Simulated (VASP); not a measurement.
The system is Ga3Sb.

```
CELL_PARAMETERS angstrom
6.22532 -0.11253 0.00427
-3.21012 5.46104 0.01342
0.00362 0.01523 5.26985
ATOMIC_POSITIONS crystal
Ga 0.16492 0.34979 0.76793
Ga 0.64205 0.83795 0.79649
Ga 0.17558 0.87766 0.76840
Ga 0.83815 0.67192 0.24975
Ga 0.30884 0.15092 0.26237
Ga 0.84493 0.15825 0.24335
Sb 0.68048 0.36748 0.75373
Sb 0.30556 0.67834 0.28713
```

The cell was built by a generator and needn't be a form met in nature.

| Quantity | Value |
| --- | --- |
| Program | VASP 6.6.1 |
| Task | relaxation of cell and atoms |
| Functional | PBE |
| Potentials or basis | VASP PAW PBE potentials, release 64 (Ga_d, Sb) |
| Cutoff | 520 eV |
| k mesh | 4 × 4 × 4 |
| Occupations | gaussian, width 0.15 eV |
| Spin | no spin polarisation |

At the start: pressure -0.1 GPa; volume 22.16 Å³/atom.

**Question.** Where does the relaxation end?

**Answer.** Over 38 steps the energy falls by 22.8 meV/atom and the volume is 21.81 Å³/atom (-1.6 %); space group P1 (No. 1, to 0.05 Å).

Step by step:
```tsv
step	energy change (eV)	largest force (eV/Å)	pressure (GPa)	volume (Å³)
1	0.0000	0.5171	-0.13	177.25
2	-0.0712	0.3665	-0.23	176.75
3	-0.1092	0.2450	-0.14	176.04
4	-0.1101	0.2292	-0.06	175.92
5	-0.1361	0.1811	-0.06	175.50
6	-0.1503	0.1457	0.04	175.10
7	-0.1493	0.1025	0.27	174.26
8	-0.1545	0.1220	-0.04	174.73
9	-0.1660	0.0875	0.29	174.28
10	-0.1689	0.1026	0.39	174.02
11	-0.1714	0.0797	-0.34	176.37
12	-0.1719	0.0854	-0.08	175.53
13	-0.1719	0.0834	-0.31	175.90
14	-0.1720	0.0845	-0.16	175.74
15	-0.1719	0.0817	-0.31	175.79
16	-0.1739	0.0678	0.40	173.79
17	-0.1741	0.0686	0.00	174.36
18	-0.1742	0.0669	0.14	174.17
19	-0.1759	0.0571	0.26	174.30
20	-0.1766	0.0483	-0.03	174.37
21	-0.1774	0.0459	0.18	174.51
22	-0.1782	0.0434	-0.24	175.44
23	-0.1781	0.0520	-0.12	175.23
24	-0.1782	0.0417	-0.40	175.35
25	-0.1782	0.0582	-0.05	175.26
26	-0.1782	0.0437	-0.38	175.31
27	-0.1782	0.0503	-0.06	175.28
28	-0.1791	0.0360	-0.21	175.18
29	-0.1795	0.0382	-0.05	175.13
30	-0.1800	0.0389	-0.16	175.03
31	-0.1803	0.0388	0.10	174.83
32	-0.1803	0.0518	-0.23	174.96
33	-0.1803	0.0369	-0.08	174.90
34	-0.1809	0.0404	0.23	174.68
35	-0.1810	0.0505	-0.04	174.67
36	-0.1815	0.0323	0.16	174.59
37	-0.1818	0.0307	0.00	174.56
38	-0.1821	0.0270	0.18	174.48
```

Final structure:
```
Ga Sb
1.0
     6.25349    0.02749   -0.01073
    -3.10323    5.39981   -0.00276
    -0.00860   -0.00663    5.15419
Ga Sb
6 2
Cartesian
  -0.0620 1.8491 3.9456
  1.4169 4.5416 3.9604
  -1.6890 4.6928 3.9442
  3.0708 3.6166 1.3514
  1.5101 0.9731 1.3539
  4.7436 0.8755 1.3654
  3.1292 1.9391 3.9202
  -0.0874 3.6913 1.3877
```

Cost: the PBE cell relaxation behind this (8 atoms in its input) needed 11 min of wall time on 4 MPI ranks of Intel Xeon Platinum 8488C (Sapphire Rapids). Command: `mpirun -np 4 vasp_std > vasp.out`. The host was shared with other jobs.

Refining the calculation:

There is a warning in the output of the VASP run above:

```
You have a (more or less) 'small supercell' and for smaller cells
it is recommended to use the reciprocal-space projection scheme!
The real-space optimization is not efficient for small cells and it
is also less accurate ...
Therefore, set LREAL=.FALSE. in the INCAR file.
```

LREAL = Auto evaluates the projectors on a real-space grid. That approximation is meant to save time in large cells, and LREAL = .FALSE. avoids its error.

The run was repeated with this line in the INCAR, all else as before:

```
LREAL = .FALSE.
```

The warning no longer appears.

|  | first run | second run |
| --- | --- | --- |
| relaxed volume per atom (Å³) | 21.81 | 21.78 |

Here the values hardly move, which could only be known by checking.

Both runs used VASP 6.6.1, the later one in a build with local bug fixes. The second took 57 min on one core of an Intel Xeon Platinum 8259CL, on a shared host.
